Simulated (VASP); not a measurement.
# BeAl3 (P-6m2) in VASP: notebook, part 2 of 2

VASP 6.6.1. The steps go on from the part before.

### Step 3. Single point, PBE

This run uses another cell than the first one, of 14.83 Å³/atom.

INCAR

```
SYSTEM = BeAl3
ALGO     = Normal         ! electronic algorithm
EDIFF    = 1E-7           ! SCF threshold, eV
ENCUT    = 520            ! plane-wave cutoff, eV
GGA      = PE             ! functional
ISIF     = 2              ! what is computed and relaxed
ISMEAR   = 0              ! smearing method
LASPH    = .TRUE.         ! aspherical terms in the spheres
LCHARG   = .FALSE.        ! write CHGCAR
LREAL    = .FALSE.        ! projectors in reciprocal space
LWAVE    = .FALSE.        ! write WAVECAR
NBANDS   = 14             ! bands
NELM     = 100            ! most SCF steps
PREC     = Accurate       ! precision mode
SIGMA    = 0.1            ! smearing width, eV
```

KPOINTS

```
k-points
0
G
  6 6 2
  0 0 0
```

POSCAR

```
BeAl3
1.0
    2.8472565643     -0.0000000028      0.0000000000
   -1.4236282797      2.4657965172      0.0000000000
    0.0000000000      0.0000000000      8.4490392080
Be Al
1 3
Direct
    0.3333333333      0.6666666667      0.5000000000
    0.0000000000      0.0000000000      0.7246874680
    0.3333333333      0.6666666667      0.0000000000
    0.0000000000      0.0000000000      0.2753125320
```

Potentials or basis: VASP PAW PBE potentials, release 64 (Be, Al).

Command:

```console
cat potpaw_PBE.64/Be/POTCAR potpaw_PBE.64/Al/POTCAR > POTCAR
mpirun -np 1 vasp_std > vasp.out
```

Run time: 8.8 s. Hardware: 1 thread of Oxide Virtual Turin-like, shared host; peak memory 0.14 GiB.

Results (log left out):

| Item | Value |
| --- | --- |
| Free energy | -14.4491 eV |
| Pressure | 0.0 GPa |
| Band gap on the k mesh | zero (an odd number of electrons rules out a gap without spin polarisation) |

Levels at points of the mesh, in eV from the Fermi level:
| k point | band 3 | band 4 | band 5 | band 6 | band 7 | band 8 |
| --- | --- | --- | --- | --- | --- | --- |
| (0.00, 0.00, 0.00) | -8.46 | -3.61 | -2.24 | 5.84 | 7.11 | 8.64 |
| (0.50, 0.00, 0.00) | -3.84 | -3.47 | -2.72 | -2.30 | 1.35 | 2.79 |
| (0.00, 0.00, 0.50) | -6.81 | -5.90 | 0.77 | 2.04 | 8.66 | 8.66 |
| (0.50, 0.00, 0.50) | -4.57 | -4.41 | -1.27 | -0.74 | -0.50 | 0.01 |

Caveat: the k points lie up to 0.42 Å⁻¹ apart, too coarse for converged energies and pressures of a metal.

### Step 4. Relaxation of cell and atoms, PBE

INCAR

```
SYSTEM = BeAl3
  PREC = Accurate
  ENCUT = 600
  EDIFF = 1E-6
  ISMEAR = 0
  SIGMA = 0.1
  LREAL = .False.
  LASPH = .True.
  NELM = 100
  ALGO = Normal
  ISIF = 3
  LWAVE = .False.
  LCHARG = .False.
  GGA = PE
  IBRION = 2
  NSW = 90
  EDIFFG = -0.04
```

KPOINTS

```
Automatic mesh
0
Gamma
  6 6 2
  0 0 0
```

POSCAR

```
BeAl3
1.0
    2.9020707100      0.0000000000      0.0000000000
   -1.4510353500      2.5132669500      0.0000000000
    0.0000000000      0.0000000000      7.9393596900
Be Al
1 3
Direct
    0.3333333300      0.6666666700      0.5000000000
    0.0000000000      0.0000000000      0.7325036900
    0.3333333300      0.6666666700      0.0000000000
    0.0000000000      0.0000000000      0.2674963100
```

Potentials or basis: VASP PAW PBE potentials, release 64 (Be, Al).

Command:

```console
cat potpaw_PBE.64/Be/POTCAR potpaw_PBE.64/Al/POTCAR > POTCAR
mpirun -np 1 vasp_std > vasp.out
```

OUTCAR:

```text
SYSTEM = BeAl3
   PREC = Accurate
   ENCUT = 600
   EDIFF = 1E-6
   ISMEAR = 0
   LREAL = .False.
   LASPH = .True.
   NELM = 100
   ISIF = 3
   GGA = PE
   IBRION = 2
   NSW = 90
   EDIFFG = -0.04

 ion  position               nearest neighbor table
   1  0.333  0.667  0.500-   2 2.49   4 2.49   2 2.49   4 2.49   2 2.49   4 2.49
   2  0.000  0.000  0.733-   1 2.49   1 2.49   1 2.49   3 2.71   3 2.71   3 2.71
   3  0.333  0.667  0.000-   2 2.71   4 2.71   2 2.71   4 2.71   2 2.71   4 2.71
   4  0.000  0.000  0.267-   1 2.49   1 2.49   1 2.49   3 2.71   3 2.71   3 2.71

  LATTYP: Found a hexagonal cell.
 ALAT       =     2.9020707100
 C/A-ratio  =     2.7357568038

  Lattice vectors:

[... 180 lines left out ...]
  -------------------------------------------------------------------------------------
  Total       -1.0984319     -1.0984319      5.9358670     -0.0000000      0.0000000     -0.0000000
  in kB      -30.3914644    -30.3914642    164.2338418     -0.0000001      0.0000000     -0.0000000
  external PRESSURE =      34.4836378 kB  Pullay stress =       0.0000000 kB
[... 215 lines left out ...]
--------------------------------------- Ionic step        7  -------------------------------------------

 number of electron      11.0000000 magnetization

 Free energy of the ion-electron system (eV)
  ---------------------------------------------------
  ext. energy  EPLUGINS =         0.00000000
  ---------------------------------------------------
  free energy    TOTEN  =       -14.44921508 eV

  energy without entropy =      -14.44290705  energy(sigma->0) =      -14.44606107

 E-fermi :   7.3909     XC(G=0): -10.1488

 val. band max:        7.3321382848   @ k =   0.3333  -0.0000   0.5000
 cond. band min:       7.3995390260   @ k =   0.5000   0.0000   0.5000
 fundamental gap:      0.0674007411
 Fermi energy:         7.3908552755

 k-point     1 :       0.0000    0.0000    0.0000
  band No.  band energies     occupation
      1      -3.4926      2.00000
      2      -1.8120      2.00000
      3      -1.0698      2.00000
      4       3.7923      2.00000
      5       5.1669      2.00000
      6      13.2610      0.00000
      7      14.5258      0.00000
      8      16.0310      0.00000
      9      16.0310      0.00000
[... 185 lines left out ...]
  FREE ENERGIE OF THE ION-ELECTRON SYSTEM (eV)
  ---------------------------------------------------
  free  energy   TOTEN  =       -14.4492150831 eV

  energy  without entropy=      -14.4429070475  energy(sigma->0) =      -14.44606107

 reached required accuracy - stopping structural energy minimisation
```

CONTCAR:

```text
BeAl3
   1.00000000000000
     2.8472701474983442   -0.0000000001084338   -0.0000000000000000
    -1.4236350689374946    2.4658082712624378    0.0000000000000000
     0.0000000000000000    0.0000000000000000    8.4403968061730623
  Be              Al
     1     3
Direct
     0.3333333300000021    0.6666666699999979    0.5000000000000000
     0.0000000000000000    1.0000000000000000    0.7246817117195186
     0.3333333300000021    0.6666666699999979    0.0000000000000000
     0.0000000000000000    0.0000000000000000    0.2753182882804815

  0.00000000E+00  0.00000000E+00  0.00000000E+00
  0.00000000E+00  0.00000000E+00  0.00000000E+00
  0.00000000E+00  0.00000000E+00  0.00000000E+00
  0.00000000E+00  0.00000000E+00  0.00000000E+00
```

Wall time 24 s (1 thread of Oxide Virtual Turin-like, shared host); peak memory 0.15 GiB.

Results:

| Item | Value |
| --- | --- |
| Free energy | -14.4492 eV |
| Relaxed volume | 14.81 Å³/atom |
| Relaxed cell | a = 2.847 Å, b = 2.847 Å, c = 8.440 Å, α = 90.00°, β = 90.00°, γ = 120.00° |
| Space group after relaxing (to 0.1 Å) | P-6m2 (No. 187) |
| Energy gained by relaxing | 60.1 meV/atom |
| Ionic steps | 7 |
| Pressure after relaxing | 0.1 GPa |

The path:
```tsv
step	energy change (eV)	largest force (eV/Å)	pressure (GPa)	volume (Å³)
1	0.0000	0.6746	3.45	57.91
2	-0.2289	0.1786	-1.54	60.42
3	-0.2292	0.1939	-1.38	60.32
4	-0.2372	0.1281	-0.04	59.27
5	-0.2375	0.1134	0.28	59.04
6	-0.2391	0.0776	0.21	59.12
7	-0.2403	0.0019	0.08	59.26
```

Final structure:
```yaml
crystal:
  lattice:
    - [2.84727, 0.00000, 0.00000]
    - [-1.42364, 2.46581, 0.00000]
    - [0.00000, 0.00000, 8.44040]
  atoms:
    - { symbol: Be, position: [0.33333, 0.66667, 0.50000] }
    - { symbol: Al, position: [0.00000, 0.00000, 0.72468] }
    - { symbol: Al, position: [0.33333, 0.66667, 0.00000] }
    - { symbol: Al, position: [0.00000, 0.00000, 0.27532] }
```

Caveat: the k points lie up to 0.42 Å⁻¹ apart in the final cell; the highest band isn't always empty, so the run may have too few bands.

### Step 5. Summary

| task | cell | cutoff (eV) | gap on the mesh (eV) | pressure (GPa) |
| --- | --- | --- | --- | --- |
| single point | a = 2.902, b = 2.902, c = 7.939 Å, angles 90.0, 90.0, 120.0°, 4 atoms, atomic positions A | 520 | none | 3.4 |
| single point | a = 2.847, b = 2.847, c = 8.449 Å, angles 90.0, 90.0, 120.0°, 4 atoms, atomic positions B | 520 | none | 0.0 |
| relaxation of cell and atoms | relaxed from a = 2.902, b = 2.902, c = 7.939 Å, angles 90.0, 90.0, 120.0°, 4 atoms, atomic positions A | 600 | - | 0.1 |

Alike in all rows: level PBE; potentials or basis VASP PAW PBE potentials, release 64 (Be, Al); no spin polarisation; k mesh 6 × 6 × 2; smearing gaussian 0.1 eV.

Caveats: all runs use coarse meshes; the highest band isn't always empty, so the run may have too few bands (at least some runs).

Total energies depend on the potentials used, so only differences within one code and one set of settings carry meaning.

The gap in the log of VASP goes by the Fermi energy; the results here count the filled bands.

A closer look at the VASP input:

The output of one of the VASP runs behind these results (BeAl3, PBE, 6×6×2 mesh) holds a warning:

```
Your highest band is occupied at some k-points! Unless you are
performing a calculation for an insulator or semiconductor, without
unoccupied bands, you have included TOO FEW BANDS!! Please increase
the parameter NBANDS in file INCAR to ensure that the highest band
is unoccupied at all k-points. It is always recommended to include
a few unoccupied bands to accelerate the convergence of
molecular-dynamics runs (even for insulators or semiconductors),
since the presence of unoccupied bands improves wavefunction
prediction and helps to suppress 'band-crossings'.
```

With 9 bands the highest one wasn't always empty. A run without an empty band can't tell whether further states should be occupied, and if they should, its results are off.

So the calculation was run again with this line in the INCAR, all else as before:

```
NBANDS = 15
```

The warning no longer appears.

|  | first run | second run |
| --- | --- | --- |
| energy per atom, σ → 0 (eV) | -3.6115 | -3.6115 |
| relaxed volume per atom (Å³) | 14.81 | 14.81 |
| relaxed length of the first cell vector (Å) | 2.847 | 2.847 |
| relaxed length of the third cell vector (Å) | 8.440 | 8.440 |

Here the values hardly move, which could only be known by checking.

Both runs used VASP 6.6.1, the later one in a build with local bug fixes. The second took 38 s on one core of an Intel Xeon Platinum 8259CL, on a shared host.
